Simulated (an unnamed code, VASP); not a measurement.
## Cross-check of Ti2Re (Ti-Re-Ti stack, (111) layers) between VASP and the unnamed code

Aim: how closely do two programs agree when they are given the same cell, functional and k mesh? Of the first pair: The structure shown is the start of the unnamed-code relaxation below; VASP solves that cell, so the two are compared at the walk's first step.

Calculated with the unnamed code; plane waves, with VASP 6.6.1 beside it; PBEsol.

## (1) The structure

The cell holds 3 atoms: 2 Ti and 1 Re. Its edges and angles: a = 2.750 Å, b = 2.750 Å, c = 32.781 Å, α = 90.0°, β = 90.0°, γ = 120.0°. It derives from Ti2Re. Vacuum lies along c. The height across the vacuum is the one that the program set for its solve, not the one typed.

## (2) the unnamed code: relaxation, PBEsol

The unnamed code runs on its PAW soft_1 files.

The two programs are compared at the cell with which this relaxation starts, whose forces are those of its first step.

Input file input.yaml:

```yaml
crystal:
  lattice:
    - [2.74983, 0.0, 0.0]
    - [-1.37491, 2.38142, 0.0]
    - [0.0, 0.0, 15.49045]
  atoms:
    - { symbol: Ti, position: [0.0, 0.0, 0.35505756] }
    - { symbol: Re, position: [0.33333333, 0.66666667, 0.5] }
    - { symbol: Ti, position: [0.66666667, 0.33333333, 0.64494244] }
  periodic: [true, true, false]
kpoints:
  mp_grid: { grid: [12, 12, 1] }
hamiltonian:
  xc: pbesol
  pseudopotentials: { kind: paw, paw: { folder: soft_1 }, xc_functional: pbe }
scf:
  occupations: { method: gaussian, width: 0.1 }
output:
  forces: true
  stress: true
  eigenvalues: true
  write_density: true
  write_potential: true
  elf: true
  volumetric_format: npy
relax:
  adjacent_minimum: "off"
  f_tol: 0.005
  max_steps: 80
  cell: { stress_2d_tol: 0.02 }
```

The run is started by

```sh
$ dft run input.yaml --threads 8 --pin off --max-ram 20480MiB --backend cpu --events-out ev --progress --plain --runs-dir out
```

Some long numbers in the logs are rounded to 6 decimals here.

Log:

```text
Warning: crystal.periodic: the lattice vector that does not repeat stood 0.000° off the slab's normal, 15.490 Å along it as the deck builds it. The run solves the slab on a vector along the normal, 32.781 Å long, with every atom where it was (on the deck's vector they left 11.00 Å outside them, and the widest stretch free of ions among them is 2.25 Å). A fractional position that the run reports is one of the run's ce [...]
crystal.periodic: the lattice vector that does not repeat stood 0.000° off the slab's normal, 15.490 Å along it as the deck builds it. The run solves the slab on a vector along the normal, 32.781 Å long, with every atom where it was (on the deck's vector they left 11.00 Å outside them, and the widest stretch free of ions among them is 2.25 Å). A fractional position that the run reports is one of the run's cell, which [...]
Engine: dft, aarch64-unknown-linux-gnu
Pseudopotentials: kind: paw
Pseudopotential: Ti, paw, valence charge 12, recommended cutoff 420 eV (normal), soft_1/Ti.paw
Pseudopotential: Re, paw, valence charge 15, recommended cutoff 420 eV (normal), soft_1/Re.paw
Functional definition: PBEsol
  exchange = pbesol_x
  correlation = pbesol_c
Crystal: 3 atoms, lattice volume = 214.666 Å³
Basis set: ecut = 420 eV, 4195 PW (Γ), exchange–correlation on 40×40×450 points (8 copies of the dense FFT grid, shifted against one another)
Bands: 24, of which v1, the nominal top of the filled ones, is band 20 counted from 1 (19 counted from 0)
Symmetry: 12 space group operations
Space group: P-3m1 (ITA 164), of the structure as read, at distance tolerance 6.0e-5 Å
k-points: 19 of 144
Non-local potential: Ti, projectors of the file, l = 0: 3, l = 1: 2, l = 2: 3, l = 3: 1
Non-local potential: Re, projectors of the file, l = 0: 3, l = 1: 2, l = 2: 2, l = 3: 1
PAW form: soft (Blöchl's): semilocal exchange-correlation on the pseudo side does not see the compensation charge
PAW frozen core: Ti, regenerated for the run's functional, and the local potential with it (the file was generated under x = pbe(κ = 0.804, μ = 0.219515), c = pbe(β = 0.066725))
PAW frozen core: Re, regenerated for the run's functional, and the local potential with it (the file was generated under x = pbe(κ = 0.804, μ = 0.219515), c = pbe(β = 0.066725))
PAW one-centre angular grid: Ti, 590 points (default); XC on 64 Gauss nodes
PAW one-centre angular grid: Re, 590 points (default); XC on 64 Gauss nodes
Initial density: superposition of atomic densities (neutral atoms: chi_scale 0, normalization atom)
Initial wavefunctions: pseudopotential atomic-orbital guess
Functional: x = pbesol(κ = 0.804, μ = 0.123457), c = pbesol(β = 0.046)
SCF iter   1: F=—  HF=-15686.292766 eV  |F-HF|=—  |Δ(HF+E_count)|=         —  Δρ=3.26e-2  dr2=1.59e1  ethr=3.10e-3  ⟨swp⟩=11.6  Hψ=3525  notcnv=0
[...]
SCF iter   1: F=—  HF=-15684.025462 eV  |F-HF|=—  |Δ(HF+E_count)|=         —  Δρ=2.20e-3  dr2=6.25e-2  ethr=1.62e-4  ⟨swp⟩=2.0  Hψ=3027  notcnv=0
preconditioner: auto → LDOS  [metal: Δε(μ)=0.020 eV  Ē_g=3.342 eV  σ=0.100 eV  W_gap=0.11  n_scr=20 (ndim 8)  ℏωp=9.9 eV  f_vac=0.717  D(μ)=9.13/eV (n_scr^D=82)  β→1.0]
SCF iter   2: F=—  HF=-15684.022918 eV  |F-HF|=—  |Δ(HF+E_count)|=   2.54e-3  Δρ=9.52e-4  dr2=5.37e-3  ethr=1.60e-4  ⟨swp⟩=2.0  Hψ=620  notcnv=0
SCF iter   3: F=—  HF=-15684.022445 eV  |F-HF|=—  |Δ(HF+E_count)|=   4.73e-4  Δρ=4.61e-4  dr2=2.72e-3  ethr=1.38e-5  ⟨swp⟩=4.4  Hψ=1094  notcnv=0
SCF iter   4: F=—  HF=-15684.022268 eV  |F-HF|=—  |Δ(HF+E_count)|=   1.78e-4  Δρ=9.12e-5  dr2=3.03e-5  ethr=6.99e-6  ⟨swp⟩=2.3  Hψ=550  notcnv=0
SCF iter   5: F=—  HF=-15684.022265 eV  |F-HF|=—  |Δ(HF+E_count)|=   2.94e-6  Δρ=5.76e-5  dr2=9.28e-6  ethr=7.76e-8  ⟨swp⟩=4.0  Hψ=1006  notcnv=0
SCF iter   6: F=—  HF=-15684.022263 eV  |F-HF|=—  |Δ(HF+E_count)|=   1.55e-6  Δρ=1.56e-5  dr2=8.58e-7  ethr=2.38e-8  ⟨swp⟩=3.2  Hψ=895  notcnv=0
SCF iter   7: F=—  HF=-15684.022264 eV  |F-HF|=—  |Δ(HF+E_count)|=   7.08e-7  Δρ=7.20e-6  dr2=2.08e-7  ethr=2.20e-9  ⟨swp⟩=3.7  Hψ=1093  notcnv=0
SCF iter   8: F=—  HF=-15684.022264 eV  |F-HF|=—  |Δ(HF+E_count)|=   1.69e-7  Δρ=3.85e-6  dr2=7.33e-8  ethr=5.34e-10  ⟨swp⟩=4.3  Hψ=1074  notcnv=0
SCF iter   9: F=-15684.022264 eV  HF=-15684.022264 eV  |F-HF|=6.73e-11  |Δ(HF+E_count)|=   1.14e-8  Δρ=1.13e-6  dr2=6.58e-9  ethr=8.01e-11  ⟨swp⟩=20.3  Hψ=4829  notcnv=0
SCF 7 converged in 9 iterations: F = -15684.022264 eV  dr2 = 6.58e-9
relax step   7: F+E_penalty+E_count = -15684.02226400 eV  Δ(F+E_penalty+E_count) = +3.070e-5 eV  max|allowed force component| = 3.375e-3 eV/Å  Δτ_max = 0.0122 Å  P = -0.158 N/m  Ω = 210.925 Å³  energy of the carried Pulay correction = +2.532e-4 eV  fix = [c, alpha, beta]  reactions: c -0.000 N/m  (9 SCF iters, dr2 threshold 3.12e-8 eV, accepted)
[...]
relax step   8: F+E_penalty+E_count = -15684.02236667 eV  Δ(F+E_penalty+E_count) = -1.027e-4 eV  max|allowed force component| = 6.831e-5 eV/Å  Δτ_max = 0.0045 Å  P = -0.013 N/m  Ω = 210.422 Å³  energy of the carried Pulay correction = +2.877e-4 eV  fix = [c, alpha, beta]  reactions: c -0.000 N/m  (7 SCF iters, dr2 threshold 2.96e-8 eV, accepted)
[...]
relax step   9: F+E_penalty+E_count = -15684.02208281 eV  Δ(F+E_penalty+E_count) = +2.839e-4 eV  max|allowed force component| = 2.576e-5 eV/Å  Δτ_max = 0.0000 Å  P = -0.011 N/m  Ω = 210.422 Å³  fix = [c, alpha, beta]  reactions: c -0.000 N/m  stress off target by 1.12e-2 N/m on what of the cell is left free  SCF on the basis re-selected at this cell (its energy is not comparable with the rows above)  (8 SCF iters)
basis re-selected at this cell: Δ(F+E_penalty+E_count) = +2.839e-4 eV, ΔP = +0.002 N/m vs the last step (what re-selecting the basis moved, of the pressure what is left beyond the Pulay correction that the steps carried, after the strain that the cell walked since its last selection, with what the two solves' SCF thresholds leave and, on support functions, any second-order correction that the steps lacked; it is no m [...]
SCF converged after 8 iterations
Free energy (F): -15684.022083 eV
Harris-Foulkes:  -15684.022083 eV  (|F-HF|=6.18e-11)
Internal energy: -15683.975918 eV  (E = F + TS)
E sigma→0 (E₀):  -15683.999000 eV
Entropy (-TS):   -0.046165 eV (-15.388 meV/atom)
Fermi energy:    -4.584435 eV
--- Per-component energies (eV) ---
  E_band       = -1240.686321
  E_kinetic    = 1088.884193
  E_local      = -131776.694205  (includes V_loc(G=0)·N_el)
  E_nonlocal   = 209.106753
  E_hartree    = 65160.401351
  E_xc         = -583.804841
  E_vxc        = -578.782750  (∫ρ·V_xc dr)
  E_paw        = -10612.349501  (= ΣΔE_a)
  E_vpaw       = -504.003051  (= ΣTr[D̂ρ^β])
  E_aug_tail   = -0.000110  (compensation charges beyond the density's cutoff)
  E_ewald      = 60829.968346
  E_core_change = 0.512096  (= ΣΔE_core)
  E_smearing   = -0.046165  (= −TS)
  E_closure    = -0.000000  (closes the sum)
  Σ components = -15684.022083   (vs F -15684.022083, Δ=0.00e0)
--- Forces (eV/Å), atoms counted from 1 ---
  atom   1  Ti    -0.00000000    -0.00000000     0.00002576
  atom   2  Re     0.00000000     0.00000000     0.00000000
  atom   3  Ti     0.00000000     0.00000000    -0.00002576
  max |Σ_I F_I| component: 5.78e-19 eV/Å
--- 2D stress c σ (N/m, compression-positive) ---
       -0.011184       0.000000      -0.000000
        0.000000      -0.011184       0.000000
       -0.000000       0.000000      -0.000000
  P = ½ c Tr σ = -0.0112 N/m
--- Band table (eV; the first three rows and the last of 19) ---
  k-point 0: bands = [... 16 lower, -5.8958, -5.8958, -5.0231, -4.7965, -4.4835, -3.9160, -3.9160, -3.5061]
  k-point 1: bands = [... 16 lower, -5.9003, -5.6359, -5.2514, -4.7016, -4.6231, -3.9170, -3.8400, -3.6647]
  k-point 2: bands = [... 16 lower, -6.0298, -5.7285, -4.8858, -4.5378, -4.4837, -4.1723, -3.9087, -3.7807]
  k-point 18: bands = [... 16 lower, -7.1237, -4.7636, -4.4517, -4.4517, -4.4101, -4.3304, -3.1128, -3.1128]
--- Relaxed structure (8 steps of the walk, 8 accepted, 1 SCFs on fresh bases) ---
  F+E_penalty+E_count = -15684.02208281 eV   max|allowed force component| = 2.576e-5 eV/Å   (the final SCF, on the basis selected at the relaxed cell)
  cell:  # Å, volume = 210.4217 Å³
    - [2.722510, -2.8580727715409383e-6, 0]
    - [-1.361253, 2.357764, 0]
    - [0, 0, 32.780894478792]
  atoms:
    - { symbol: Ti, position: [-2.303932448683445e-18, 0, 0.165170] }
    - { symbol: Re, position: [0.333333, 0.666667, 0.236273] }
    - { symbol: Ti, position: [0.666667, 0.333333, 0.307376] }
```

Run time: 10 s. Hardware: 8 threads of Arm Neoverse V2, shared host; peak memory 0.73 GiB.

## (3) VASP: single point, PBEsol, start cell, pair 1

The same cell, functional, mesh and smearing now go to VASP, with its own data sets.

Lines of VASP's logs that name or quote its potential files are left out.

Input file INCAR:

```
SYSTEM = Ti2Re
PREC = Accurate
ENCUT = 520
EDIFF = 1E-06
NELM = 120
ISMEAR = 0
SIGMA = 0.1
LREAL = .FALSE.
ALGO = Normal
GGA = PS
NBANDS = 21
LASPH = .TRUE.
LORBIT = 11
LWAVE = .FALSE.
LCHARG = .FALSE.
ISIF = 2
LDIPOL = .TRUE.
IDIPOL = 3
DIPOL = 0.5 0.5 0.236
LVHAR = .TRUE.
GGA_COMPAT = .FALSE.
NELMDL = -8
KPAR = 2
```

Input file POSCAR:

```
Ti2Re
1.0
    2.7498280000     -0.0000030000      0.0000000000
   -1.3749120000      2.3814230000      0.0000000000
    0.0000000000      0.0000000000     32.7808940000
Ti Re
2 1
Direct
    0.0000000000      0.0000000000      0.1677806896
    0.6666668579      0.3333334733      0.3047643850
    0.3333335058      0.6666665267      0.2362725373
```

Input file KPOINTS:

```
Automatic mesh
0
Gamma
12 12 1
0 0 0
```

The projector-augmented-wave data sets are Ti_sv and Re (PBE family, release 64).

The run is started by

```sh
$ mpirun -np 2 vasp_std
```

Log:

```text
[banner, memory and clock lines left out]
running    2 mpi-ranks, on    1 nodes
 distrk:  each k-point on    1 cores,    2 groups
 distr:  one band on    1 cores,    1 groups

 POSCAR found type information on POSCAR TiRe
 POSCAR found :  2 types and       3 ions
|                                                                             |
|               ----> ADVICE to this user running VASP <----                  |
|                                                                             |
|     You enforced a specific xc type in the INCAR file but a different       |
|     [... a line on the potential file left out ...]
|     I HOPE YOU KNOW WHAT YOU ARE DOING!                                     |
|                                                                             |

 LDA part: xc-table for (Slater+PW92), standard interpolation
 POSCAR, INCAR and KPOINTS ok, starting setup
 FFT: planning ... GRIDC
 FFT: planning ... GRID_SOFT
 FFT: planning ... GRID
 WAVECAR not read
 entering main loop
       N       E                     dE             d eps       ncg     rms          rms(c)
DAV:   1     0.253444277611E+03    0.25344E+03   -0.15991E+04  1341   0.129E+03
DAV:   2     0.300449001320E+01   -0.25044E+03   -0.24167E+03  1269   0.415E+02
DAV:   3    -0.244187090158E+02   -0.27423E+02   -0.25879E+02  1540   0.118E+02
DAV:   4    -0.307456663500E+02   -0.63270E+01   -0.62218E+01  1479   0.384E+01
DAV:   5    -0.313528830750E+02   -0.60722E+00   -0.60340E+00  1061   0.136E+01
DAV:   6    -0.315134707009E+02   -0.16059E+00   -0.16049E+00  1438   0.913E+00
DAV:   7    -0.315166119971E+02   -0.31413E-02   -0.31397E-02  1099   0.119E+00
DAV:   8    -0.315170076829E+02   -0.39569E-03   -0.39565E-03  1428   0.695E-01    0.320E+01
DAV:   9    -0.347609996910E+02   -0.32440E+01   -0.54745E+01  1292   0.632E+01    0.202E+01
DAV:  10    -0.430288691916E+02   -0.82679E+01   -0.12294E+02  1316   0.126E+02    0.191E+01
DAV:  11    -0.288814224346E+02    0.14147E+02   -0.48152E+01  1384   0.686E+01    0.672E+00
DAV:  12    -0.279447082693E+02    0.93671E+00   -0.58287E+00  1492   0.182E+01    0.351E+00
DAV:  13    -0.279667742864E+02   -0.22066E-01   -0.24603E-01  1096   0.343E+00    0.358E+00
DAV:  14    -0.279682061622E+02   -0.14319E-02   -0.14211E-02  1238   0.644E-01    0.360E+00
[...]
DAV:  29    -0.279086190462E+02   -0.11499E-03   -0.20635E-03  1244   0.675E-01    0.994E-02
DAV:  30    -0.279086764473E+02   -0.57401E-04   -0.12054E-04  1043   0.981E-02    0.988E-02
DAV:  31    -0.279087016048E+02   -0.25157E-04   -0.22088E-05  1162   0.587E-02    0.681E-02
DAV:  32    -0.279087052926E+02   -0.36878E-05   -0.22940E-04  1192   0.231E-01    0.555E-02
DAV:  33    -0.279087164144E+02   -0.11122E-04   -0.15468E-05  1175   0.415E-02    0.453E-02
DAV:  34    -0.279087285262E+02   -0.12112E-04   -0.25023E-05  1208   0.766E-02    0.659E-03
DAV:  35    -0.279087324972E+02   -0.39710E-05   -0.16039E-06   602   0.222E-02    0.398E-03
DAV:  36    -0.279087333350E+02   -0.83782E-06   -0.27317E-07   469   0.117E-02
   1 F= -.27908733E+02 E0= -.27890743E+02  d E =-.359813E-01
```

Parts of OUTCAR (step 3):

```text
ion  position               nearest neighbor table
   1  0.000  0.000  0.168-   3 2.75   3 2.75   3 2.75
   2  0.667  0.333  0.305-   3 2.75   3 2.75   3 2.75
   3  0.333  0.667  0.236-   1 2.75   2 2.75   2 2.75   1 2.75   1 2.75   2 2.75

  LATTYP: Found a hexagonal cell.
 ALAT       =     2.7498280000
 C/A-ratio  =    11.9210706997

 Subroutine GETGRP returns: Found 12 space group operations
 (whereof  6 operations were pure point group operations)

The static configuration has the point symmetry C_3v.
 The point group associated with its full space group is D_3d.

 Found     19 irreducible k-points:

   k-points           NKPTS =     19   k-points in BZ     NKDIM =     19   number of bands    NBANDS=     21

   dimension x,y,z NGX =    20 NGY =   20 NGZ =  250
   dimension x,y,z NGXF=    40 NGYF=   40 NGZF=  500

   ENCUT  =  520.0 eV  38.22 Ry    6.18 a.u.   5.11  5.11 60.95*2*pi/ulx,y,z

   NELECT =      31.0000    total number of electrons

 k-points in reciprocal lattice and weights: Automatic mesh
   0.00000000  0.00000000  0.00000000       0.007
   0.08333333 -0.00000000  0.00000000       0.042
   0.16666667 -0.00000000  0.00000000       0.042
   0.25000000 -0.00000000  0.00000000       0.042
   0.33333333 -0.00000000  0.00000000       0.042
   0.41666667  0.00000000  0.00000000       0.042
   0.50000000 -0.00000000  0.00000000       0.021
   0.08333333  0.08333333  0.00000000       0.042
   0.16666667  0.08333333  0.00000000       0.083
[...]
0.33333333  0.25000000  0.00000000       0.083
   0.33333333  0.33333333  0.00000000       0.014

 dipolmoment           0.000000      0.000000      0.000001 electrons x Angstroem

 average (electrostatic) potential at core
       1 -81.8014       2 -81.8014       3 -48.1726

 E-fermi :  -1.4760

 k-point     1 :       0.0000    0.0000    0.0000
  band No.  band energies     occupation
    ...
     12      -2.8341      2.00000
     13      -2.8341      2.00000
     14      -2.5200      2.00000
     15      -1.8454      2.00000
     16      -1.6386      1.97847
     17      -1.1075      0.00000
     18      -1.0299      0.00000
     19      -1.0299      0.00000
     20      -0.4438      0.00000
     21      -0.4438      0.00000

 k-point     2 :       0.0833   -0.0000    0.0000
  band No.  band energies     occupation
    ...
     13      -2.5847      2.00000
     14      -2.5472      2.00000
     15      -2.0159      2.00000
     16      -1.5347      1.59329
     17      -1.4819      1.06560
     18      -0.9761      0.00000
     19      -0.8548      0.00000
     20      -0.5839      0.00000
     21      -0.2768      0.00000

 k-point     3 :       0.1667   -0.0000    0.0000
  band No.  band energies     occupation
    ...
     11      -5.3535      2.00000
     12      -3.6755      2.00000
     13      -2.8687      2.00000
     14      -2.4641      2.00000
     15      -1.8699      2.00000
     16      -1.4043      0.31014
     17      -1.3277      0.03592
     18      -1.0614      0.00000
     19      -0.9458      0.00000
     20      -0.7562      0.00000
    ...

  Total        0.4922011      0.4922013      0.6096905     -0.0000001      0.0000000     -0.0000000
  in kB        3.6735888      3.6735906      4.5504823     -0.0000009      0.0000000     -0.0000000
  external PRESSURE =       3.9658872 kB  Pullay stress =       0.0000000 kB

  energy-cutoff  :      520.00
  volume of cell :      214.67
      direct lattice vectors                 reciprocal lattice vectors
     2.749828000 -0.000003000  0.000000000     0.363659338  0.209958326  0.000000000
    -1.374912000  2.381423000  0.000000000     0.000000458  0.419917264  0.000000000
     0.000000000  0.000000000 32.780894000     0.000000000  0.000000000  0.030505574

 POSITION                                       TOTAL-FORCE (eV/Angst)
 -----------------------------------------------------------------------------------
      0.00000      0.00000      5.50000         0.000000     -0.000000     -0.140463
      1.37492      0.79381      9.99045        -0.000000      0.000000      0.140463
      0.00000      1.58761      7.74523         0.000000      0.000000      0.000000
 -----------------------------------------------------------------------------------
    total drift:                               -0.000613     -0.000647      0.000096

  FREE ENERGIE OF THE ION-ELECTRON SYSTEM (eV)
  ---------------------------------------------------
  free  energy   TOTEN  =       -27.9087333350 eV

  energy  without entropy=      -27.8727520015  energy(sigma->0) =      -27.89074267

 vacuum level on the upper side and lower side of the slab         2.949         2.949

 total charge
# of ion       s       p       d       tot
------------------------------------------
    1        2.270   6.108   2.002  10.380
    2        2.270   6.108   2.002  10.380
    3        0.651   0.596   4.880   6.126
--------------------------------------------------
tot          5.190  12.812   8.885  26.887

[... 3 further parts left out ...]
```

The data set Re keeps the semicore shell frozen, which is cheaper and a little less accurate.

## (4) Comparison

Known differences besides the potentials themselves: the unnamed code cuts the interaction across the vacuum, VASP repeats the sheet with a dipole correction (LDIPOL); the data sets hold 39 valence electrons in the unnamed code (on its PAW soft_1 files) and 31 in VASP; the cutoff is 420 eV in the unnamed code and 520 eV in VASP; the unnamed code makes its cores anew for this functional, VASP keeps those of its PBE data sets. Total energies have different zeros and are not compared.

Forces (eV/Å; atoms numbered as in POSCAR):

| atom | unnamed code x, y, z | VASP x, y, z |
| --- | --- | --- |
| Ti1 | 0.000, 0.000, -0.150 | 0.000, 0.000, -0.140 |
| Ti2 | 0.000, 0.000, 0.150 | 0.000, 0.000, 0.140 |
| Re3 | 0.000, 0.000, 0.000 | 0.000, 0.000, 0.000 |

The forces differ by 4.4 meV/Å r.m.s., which is 6.6 % of the r.m.s. force of 0.066 eV/Å (both taken over all components). Where the cell holds vacuum, a pressure given here is an average over it and none of the material.

## (5) the unnamed code: relaxation, PBEsol

This run makes the geometry at which the two programs are then compared.

The structure compared here is the end of the unnamed-code relaxation.

This is the run of step 2 again, met here at its other cell.

(Part 1 of 2 ends here.)

[Lines on the potential files, build, host, timing and source positions are cut from VASP's logs without a mark.]

[Logs are printed without paths, hosts, clocks, repeated set-up lines and the standing remarks that a program may print on its own settings, such as how far it seeks lower states.]

[Hosts, paths, dates, database ids (printed as entryN), source tags and the programs' standing remarks are cut or masked in the printed files.]
